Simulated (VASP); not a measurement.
# BP (R3m) in VASP: notebook, part 2 of 3

VASP 6.6.1.

## 4. Dielectric tensor, r2SCAN (epitaxial 111 strain -2.0%)

INCAR reads:

```
PREC = Accurate
ENCUT = 520
EDIFF = 1E-8
ISMEAR = 0
SIGMA = 0.01
LREAL = False
LASPH = True
NELM = 100
ALGO = Normal
ISIF = 2
LWAVE = False
LCHARG = False
METAGGA = R2SCAN
LMIXTAU = True
LCALCEPS = True
```

KPOINTS reads:

```
regular mesh
0
Gamma
  8 8 8
```

POSCAR reads:

```
BP
1.0
    0.0359308452      2.2588802008      2.2588802008
    2.2588802008      0.0359308452      2.2588802008
    2.2588802008      2.2588802008      0.0359308452
B P
1 1
Direct
    0.0006742331      0.0006742331      0.0006742331
    0.2493257669      0.2493257669      0.2493257669
```

Potentials or basis: VASP PAW PBE potentials, release 64 (B, P).

Run with:

```console
$ cat potpaw_PBE.64/B/POTCAR potpaw_PBE.64/P/POTCAR > POTCAR
$ mpirun -np 1 vasp_std > vasp.out
```

OUTCAR:

```text
PREC = Accurate
   ENCUT = 520
   EDIFF = 1E-8
   ISMEAR = 0
   LREAL = False
   LASPH = True
   NELM = 100
   ISIF = 2
   METAGGA = R2SCAN

 ion  position               nearest neighbor table
   1  0.001  0.001  0.001-   2 1.93   2 1.93   2 1.93   2 1.96
   2  0.249  0.249  0.249-   1 1.93   1 1.93   1 1.93   1 1.96

  LATTYP: Found a trigonal (rhomboedric) cell.
 ALAT       =     3.1947410770
 COS(alpha) =     0.5158412274

  Lattice vectors:

 A1 = (   0.0359308452,   2.2588802008,   2.2588802008)
 A2 = (   2.2588802008,   0.0359308452,   2.2588802008)
 A3 = (   2.2588802008,   2.2588802008,   0.0359308452)

Analysis of symmetry for initial positions (statically):
=====================================================================
 Subroutine PRICEL returns:
 Original cell was already a primitive cell.

 Routine SETGRP: Setting up the symmetry group for a
 trigonal (rhombohedral) supercell.

 Subroutine GETGRP returns: Found  6 space group operations
 (whereof  6 operations were pure point group operations)
 out of a pool of 12 trial point group operations.

The static configuration has the point symmetry C_3v.

Analysis of symmetry for dynamics (positions and initial velocities):
=====================================================================
 Subroutine PRICEL returns:
 Original cell was already a primitive cell.

 Routine SETGRP: Setting up the symmetry group for a
 trigonal (rhombohedral) supercell.

 Subroutine GETGRP returns: Found  6 space group operations
 (whereof  6 operations were pure point group operations)
 out of a pool of 12 trial point group operations.

The dynamic configuration has the point symmetry C_3v.

 Subroutine INISYM returns: Found  6 space group operations
 (whereof  6 operations are pure point group operations),
 and found     1 'primitive' translations

----------------------------------------------------------------------------------------

                                     Primitive cell

  volume of cell :      22.5021

  direct lattice vectors                    reciprocal lattice vectors
     0.035930845  2.258880201  2.258880201    -0.226701181  0.223151623  0.223151623
     2.258880201  0.035930845  2.258880201     0.223151623 -0.226701181  0.223151623
     2.258880201  2.258880201  0.035930845     0.223151623  0.223151623 -0.226701181

  length of vectors
     3.194741077  3.194741077  3.194741077     0.388570095  0.388570095  0.388570095

  position of ions in fractional coordinates (direct lattice)
     0.000674233  0.000674233  0.000674233
     0.249325767  0.249325767  0.249325767

  ion indices of the primitive-cell ions
   primitive index   ion index
                 1           1
                 2           2

----------------------------------------------------------------------------------------

 KPOINTS: regular mesh

Automatic generation of k-mesh.
 Grid dimensions read from file:
 generate k-points for:    8    8    8

[... 76 lines left out ...]
   EMIN   =  10.00;   EMAX   =-10.00  energy-range for DOS
   EFERMI =   0.00;   METHOD = LEGACY
   ISMEAR =     0;   SIGMA  =   0.01  broadening in eV -4-tet -1-fermi 0-gaus
   EFERMI_NEDOS =   21; number of points for ismear=-14 and -15
   IALGO  =     38    algorithm
   IMIX   =      4    mixing-type and parameters
     AMIX     =   0.40;   BMIX     =  1.00
     AMIX_MAG =   1.60;   BMIX_MAG =  1.00
  volume/ion in A,a.u.               =      11.25        75.93
  Fermi-wavevector in a.u.,A,eV,Ry     =   1.159749  2.191607 18.300070  1.345017
  Thomas-Fermi vector in A             =   2.296338
   LORBIT       =      0    0 simple, 1 ext, 2 COOP (PROOUT), +10 PAW based schemes
   METAGGA = R2SCAN    functional components
   LHFCALC =     F    Hartree Fock is set to
   AEXX    =    0.0000 exact exchange contribution
   IVDW    =     0    specifies the selected vdW correction
   LEPSILON=     F    determine dielectric tensor
   LRPA    =     F    only Hartree local field effects (RPA)
   LRPA       =     F
 non-spin polarized calculation
 Gauss-broadening in eV      SIGMA  =   0.01
  energy-cutoff  :      520.00
  volume of cell :       22.50
 maximum number of plane-waves:       618
   NGX = 11   NGY = 11   NGZ = 11

 number of electron       8.0000000 magnetization

 Free energy of the ion-electron system (eV)
  ---------------------------------------------------
  ext. energy  EPLUGINS =         0.00000000
  ---------------------------------------------------
  free energy    TOTEN  =       -17.28345164 eV

  energy without entropy =      -17.28345164  energy(sigma->0) =      -17.28345164

 E-fermi :   7.9650     XC(G=0): -11.6716

 val. band max:        7.9250668517   @ k =   0.0000   0.0000   0.0000
 cond. band min:   10000.0000000000   @ k =   0.0000   0.0000   0.0000
 fundamental gap:   9992.0749331483
 Fermi energy:         7.9649748994

 k-point     1 :       0.0000    0.0000    0.0000
  band No.  band energies     occupation
      1      -8.7685      2.00000
      2       7.6793      2.00000
      3       7.9248      2.00000
      4       7.9251      2.00000
      5   10000.0000      0.00000
      6   10000.0000      0.00000
      7   10000.0000      0.00000
      8   10000.0000      0.00000
[... 243 lines left out ...]
 k-point    24 :       0.3750    0.1250    0.1250
  band No.  band energies     occupation
      1      -6.9006      2.00000
      2       1.8417      2.00000
      3       4.3092      2.00000
      4       6.6324      2.00000
      5   10000.0000      0.00000
      6   10000.0000      0.00000
      7   10000.0000      0.00000
      8   10000.0000      0.00000

 [... further k-points ...]

------------------------ aborting loop because EDIFF is reached ----------------------------------------

            Ionic dipole moment: p[ion]=(     5.68597     5.68597     5.68597 ) |e| Angst

 Total electronic dipole moment: p[elc]=(     0.00360     0.00360     0.01299 ) |e| Angst

 MACROSCOPIC STATIC DIELECTRIC TENSOR (including local field effects)
 ------------------------------------------------------
           8.635973     0.089077     0.089077
           0.089077     8.635973     0.089077
           0.089077     0.089077     8.635973
 ------------------------------------------------------

 PIEZOELECTRIC TENSOR (including local field effects) (e Angst)
          XX          YY          ZZ          XY          YZ          ZX
  --------------------------------------------------------------------------------
  x    -0.03143    -0.00956    -0.00956    -0.02475     0.17231    -0.02475
  y    -0.00956    -0.03143    -0.00956    -0.02475    -0.02475     0.17231
  z    -0.00956    -0.00956    -0.03143     0.17231    -0.02475    -0.02475

 PIEZOELECTRIC TENSOR (including local field effects) (C/m^2)
          XX          YY          ZZ          XY          YZ          ZX
  --------------------------------------------------------------------------------
  x    -0.02238    -0.00681    -0.00681    -0.01763     0.12269    -0.01763
  y    -0.00681    -0.02238    -0.00681    -0.01763    -0.01763     0.12269
  z    -0.00681    -0.00681    -0.02238     0.12269    -0.01763    -0.01763

 BORN EFFECTIVE CHARGES (including local field effects) (in |e|, cummulative output)
 ---------------------------------------------------------------------------------
 ion    1
    1    -0.56498     0.01601     0.01601
    2     0.01601    -0.56498     0.01601
    3     0.01601     0.01601    -0.56498
 ion    2
    1     0.56498    -0.01601    -0.01601
    2    -0.01601     0.56498    -0.01601
    3    -0.01601    -0.01601     0.56498

  FORCE on cell =-STRESS in cart. coord.  units (eV):
  Direction    XX          YY          ZZ          XY          YZ          ZX
  --------------------------------------------------------------------------------------
  -------------------------------------------------------------------------------------
  Total        0.8678930      0.8678930      0.8678930     -0.4753119     -0.4753119     -0.4753119
  in kB       61.7951049     61.7951049     61.7951049    -33.8428223    -33.8428223    -33.8428223
  external PRESSURE =      61.7951049 kB  Pullay stress =       0.0000000 kB

 VOLUME and BASIS-vectors are now :
 -----------------------------------------------------------------------------
  energy-cutoff  :      520.00
  volume of cell :       22.50
      direct lattice vectors                 reciprocal lattice vectors
     0.035930845  2.258880201  2.258880201    -0.226701181  0.223151623  0.223151623
     2.258880201  0.035930845  2.258880201     0.223151623 -0.226701181  0.223151623
     2.258880201  2.258880201  0.035930845     0.223151623  0.223151623 -0.226701181

 POSITION                                       TOTAL-FORCE (eV/Angst)
 -----------------------------------------------------------------------------------
      0.00307      0.00307      0.00307        -0.002722     -0.002722     -0.002722
      1.13535      1.13535      1.13535         0.002722      0.002722      0.002722
 -----------------------------------------------------------------------------------
    total drift:                               -0.000037     -0.000037     -0.000037

  FREE ENERGIE OF THE ION-ELECTRON SYSTEM (eV)
  ---------------------------------------------------
  free  energy   TOTEN  =       -17.2834516356 eV

  energy  without entropy=      -17.2834516356  energy(sigma->0) =      -17.28345164
```

Wall time 6.4 min (1 thread of Intel Xeon 6975P-C (Granite Rapids), shared host); peak memory 0.24 GiB.

Results:

```
Band gap on the k mesh                  : 1.31 eV (least direct gap 3.31 eV)
Electronic dielectric tensor (diagonal) : 8.64
Born charges (mean of the diagonal)     : B -0.56; P +0.56 e
```

Electronic dielectric tensor:
```
8.64 0.09 0.09
0.09 8.64 0.09
0.09 0.09 8.64
```

Born effective charge tensors (e):
atom 1, B
```
-0.56  0.02  0.02
 0.02 -0.56  0.02
 0.02  0.02 -0.56
```
atom 2, P
```
 0.56 -0.02 -0.02
-0.02  0.56 -0.02
-0.02 -0.02  0.56
```

Dipole moments of the cell (e·Å, modulo the quantum; the electronic one includes what the last applied field induces): ionic 5.686, 5.686, 5.686; electronic 0.004, 0.004, 0.013

Caveat: the cell differs from its parent crystal (epitaxial 111 strain -2.0%); the PAW data sets were made with another functional, which shifts forces and pressure a little. A k mesh can miss the band edges.

## 5. Dielectric tensor, r2SCAN (epitaxial 111 strain -1.0%)

INCAR reads:

```
SYSTEM = BP
PREC     = Accurate       ! precision mode
ENCUT    = 520            ! plane-wave cutoff, eV
EDIFF    = 1E-8           ! SCF threshold, eV
ISMEAR   = 0              ! smearing method
SIGMA    = 0.01           ! smearing width, eV
LREAL    = .FALSE.        ! projectors in reciprocal space
LASPH    = .TRUE.         ! aspherical terms in the spheres
NELM     = 100            ! most SCF steps
ALGO     = Normal         ! electronic algorithm
ISIF     = 2              ! what is computed and relaxed
LWAVE    = .FALSE.        ! write WAVECAR
LCHARG   = .FALSE.        ! write CHGCAR
METAGGA  = R2SCAN         ! meta-GGA
LMIXTAU  = .TRUE.       
LCALCEPS = .TRUE.
```

KPOINTS reads:

```
Automatic mesh
0
G
  8 8 8
  0 0 0
```

POSCAR reads:

```
BP
1.0
    0.0179056203      2.2635381325      2.2635381325
    2.2635381325      0.0179056203      2.2635381325
    2.2635381325      2.2635381325      0.0179056203
B P
1 1
Direct
    0.0003197658      0.0003197658      0.0003197658
    0.2496802342      0.2496802342      0.2496802342
```

Potentials or basis: VASP PAW PBE potentials, release 64 (B, P).

Run with:

```console
$ cat potpaw_PBE.64/B/POTCAR potpaw_PBE.64/P/POTCAR > POTCAR
$ mpirun -np 1 vasp_std > vasp.out
```

OUTCAR:

```text
SYSTEM = BP
   PREC = Accurate
   ENCUT = 520
   EDIFF = 1E-8
   ISMEAR = 0
   LREAL = .FALSE.
   LASPH = .TRUE.
   NELM = 100
   ISIF = 2
   METAGGA = R2SCAN

 ion  position               nearest neighbor table
   1  0.000  0.000  0.000-   2 1.95   2 1.95   2 1.95   2 1.96
   2  0.250  0.250  0.250-   1 1.95   1 1.95   1 1.95   1 1.96

  LATTYP: Found a trigonal (rhomboedric) cell.
 ALAT       =     3.2011764034
 COS(alpha) =     0.5078945658

  Lattice vectors:

 A1 = (   0.0179056203,   2.2635381325,   2.2635381325)
 A2 = (   2.2635381325,   0.0179056203,   2.2635381325)
 A3 = (   2.2635381325,   2.2635381325,   0.0179056203)

Analysis of symmetry for initial positions (statically):
=====================================================================
 Subroutine PRICEL returns:
 Original cell was already a primitive cell.

 Routine SETGRP: Setting up the symmetry group for a
 trigonal (rhombohedral) supercell.

 Subroutine GETGRP returns: Found  6 space group operations
 (whereof  6 operations were pure point group operations)
 out of a pool of 12 trial point group operations.

The static configuration has the point symmetry C_3v.

Analysis of symmetry for dynamics (positions and initial velocities):
=====================================================================
 Subroutine PRICEL returns:
 Original cell was already a primitive cell.

 Routine SETGRP: Setting up the symmetry group for a
 trigonal (rhombohedral) supercell.

 Subroutine GETGRP returns: Found  6 space group operations
 (whereof  6 operations were pure point group operations)
 out of a pool of 12 trial point group operations.

The dynamic configuration has the point symmetry C_3v.

[... 410 lines left out ...]
      2       1.6293      2.00000
      3       4.2304      2.00000
      4       6.4047      2.00000
      5   10000.0000      0.00000
      6   10000.0000      0.00000
      7   10000.0000      0.00000
      8   10000.0000      0.00000

 [... further k-points ...]

------------------------ aborting loop because EDIFF is reached ----------------------------------------

            Ionic dipole moment: p[ion]=(     5.67832     5.67832     5.67832 ) |e| Angst

 Total electronic dipole moment: p[elc]=(     0.00225     0.00225     0.01185 ) |e| Angst

 MACROSCOPIC STATIC DIELECTRIC TENSOR (including local field effects)
 ------------------------------------------------------
           8.629345     0.048473     0.048473
           0.048473     8.629345     0.048473
           0.048473     0.048473     8.629345
 ------------------------------------------------------

 PIEZOELECTRIC TENSOR (including local field effects) (e Angst)
          XX          YY          ZZ          XY          YZ          ZX
  --------------------------------------------------------------------------------
  x    -0.01464    -0.00486    -0.00486    -0.01253     0.13310    -0.01253
  y    -0.00486    -0.01464    -0.00486    -0.01253    -0.01253     0.13310
  z    -0.00486    -0.00486    -0.01464     0.13310    -0.01253    -0.01253

 PIEZOELECTRIC TENSOR (including local field effects) (C/m^2)
          XX          YY          ZZ          XY          YZ          ZX
  --------------------------------------------------------------------------------
  x    -0.01024    -0.00340    -0.00340    -0.00876     0.09304    -0.00876
  y    -0.00340    -0.01024    -0.00340    -0.00876    -0.00876     0.09304
  z    -0.00340    -0.00340    -0.01024     0.09304    -0.00876    -0.00876

 BORN EFFECTIVE CHARGES (including local field effects) (in |e|, cummulative output)
 ---------------------------------------------------------------------------------
 ion    1
    1    -0.50380     0.00804     0.00804
    2     0.00804    -0.50380     0.00804
    3     0.00804     0.00804    -0.50380
 ion    2
    1     0.50380    -0.00804    -0.00804
    2    -0.00804     0.50380    -0.00804
    3    -0.00804    -0.00804     0.50380

  FORCE on cell =-STRESS in cart. coord.  units (eV):
  Direction    XX          YY          ZZ          XY          YZ          ZX
  --------------------------------------------------------------------------------------
  -------------------------------------------------------------------------------------
  Total        0.3858307      0.3858307      0.3858307     -0.2321370     -0.2321370     -0.2321370
  in kB       26.9710453     26.9710453     26.9710453    -16.2272658    -16.2272658    -16.2272658
  external PRESSURE =      26.9710453 kB  Pullay stress =       0.0000000 kB

 VOLUME and BASIS-vectors are now :
 -----------------------------------------------------------------------------
  energy-cutoff  :      520.00
  volume of cell :       22.92
      direct lattice vectors                 reciprocal lattice vectors
     0.017905620  2.263538132  2.263538132    -0.223531598  0.221777238  0.221777238
     2.263538132  0.017905620  2.263538132     0.221777238 -0.223531598  0.221777238
     2.263538132  2.263538132  0.017905620     0.221777238  0.221777238 -0.223531598

 POSITION                                       TOTAL-FORCE (eV/Angst)
 -----------------------------------------------------------------------------------
      0.00145      0.00145      0.00145        -0.001151     -0.001151     -0.001151
      1.13479      1.13479      1.13479         0.001151      0.001151      0.001151
 -----------------------------------------------------------------------------------
    total drift:                               -0.000013     -0.000013     -0.000013

  FREE ENERGIE OF THE ION-ELECTRON SYSTEM (eV)
  ---------------------------------------------------
  free  energy   TOTEN  =       -17.3037384557 eV

  energy  without entropy=      -17.3037384557  energy(sigma->0) =      -17.30373846
```

stdout:

```text
POSCAR found type information on POSCAR B P
 POSCAR found :  2 types and       2 ions
 scaLAPACK will be used
 -----------------------------------------------------------------------------
|                                                                             |
[... 110 lines left out ...]
 p_tot=(  0.568E+01  0.569E+01  0.568E+01 )
dp_tot=(  0.602E-04  0.970E-02  0.602E-04 )  diag[e(oo)]=(    ---    8.65738    ---   )
 p_tot=(  0.568E+01  0.569E+01  0.568E+01 )
dp_tot=(  0.606E-04  0.971E-02  0.605E-04 )  diag[e(oo)]=(    ---    8.66463    ---   )
 p_tot=(  0.568E+01  0.569E+01  0.568E+01 )
dp_tot=(  0.608E-04  0.970E-02  0.608E-04 )  diag[e(oo)]=(    ---    8.65482    ---   )
 p_tot=(  0.568E+01  0.569E+01  0.568E+01 )
dp_tot=(  0.611E-04  0.968E-02  0.611E-04 )  diag[ [...]
```

It took 6.2 min on 1 thread of Intel Xeon 6975P-C (Granite Rapids), shared host; peak memory 0.24 GiB.

What came out:

- Band gap on the k mesh: 1.41 eV (least direct gap 3.49 eV)
- Electronic dielectric tensor (diagonal): 8.63
- Born charges (mean of the diagonal): B -0.50; P +0.50 e

Electronic dielectric tensor:
```
8.63 0.05 0.05
0.05 8.63 0.05
0.05 0.05 8.63
```

Born effective charge tensors (e):
atom 1, B
```
-0.50  0.01  0.01
 0.01 -0.50  0.01
 0.01  0.01 -0.50
```
atom 2, P
```
 0.50 -0.01 -0.01
-0.01  0.50 -0.01
-0.01 -0.01  0.50
```

Dipole moments of the cell (e·Å, modulo the quantum; the electronic one includes what the last applied field induces): ionic 5.678, 5.678, 5.678; electronic 0.002, 0.002, 0.012

Caveat: the cell differs from its parent crystal (epitaxial 111 strain -1.0%); the PAW data sets were made with another functional, which shifts forces and pressure a little.

[end of part 2 of 3]

Where the log of VASP gives a gap of about 10000 eV, its empty bands hold a placeholder energy. The results here don't use that gap.

A second look at the settings:

The output of some of the VASP runs behind these results holds a warning:

```
One or more components of EFIELD_PEAD are too large for comfort. In
all probability, you are too near to the onset of Zener tunneling.
Possible SOLUTIONS:
) Choose a smaller electric field.
) Use a less dense grid of k-points.
```

The finite field is too strong for this gap and k mesh. Near the onset of Zener tunnelling the polarised state is no longer stable, and the response needn't be linear. A weaker field also needs a tight EDIFF, as the signal shrinks with it.

Each run in the table below was done again with the change shown and all else as before. The warning no longer appears. No other runs are compared here.

| run | change | quantity | first run | second run |
| --- | --- | --- | --- | --- |
| BP, r2SCAN, 8×8×8 mesh, input cell of 11.25 Å³ per atom | EFIELD_PEAD default → 0.002 0.002 0.002 | electronic dielectric constant, mean of the diagonal | 8.64 | 8.54 |
| BP, r2SCAN, 8×8×8 mesh, input cell of 11.46 Å³ per atom | EFIELD_PEAD default → 0.002 0.002 0.002 | electronic dielectric constant, mean of the diagonal | 8.63 | 8.53 |

The weaker fields' signals are nearer the noise of the electronic convergence, so the differences are a guide to the uncertainty rather than corrections.

All runs used VASP 6.6.1, the later ones in a build with local bug fixes that don't change this comparison. The second runs took 281 s to 6.5 min each on one core of an Intel Xeon, on a shared host.
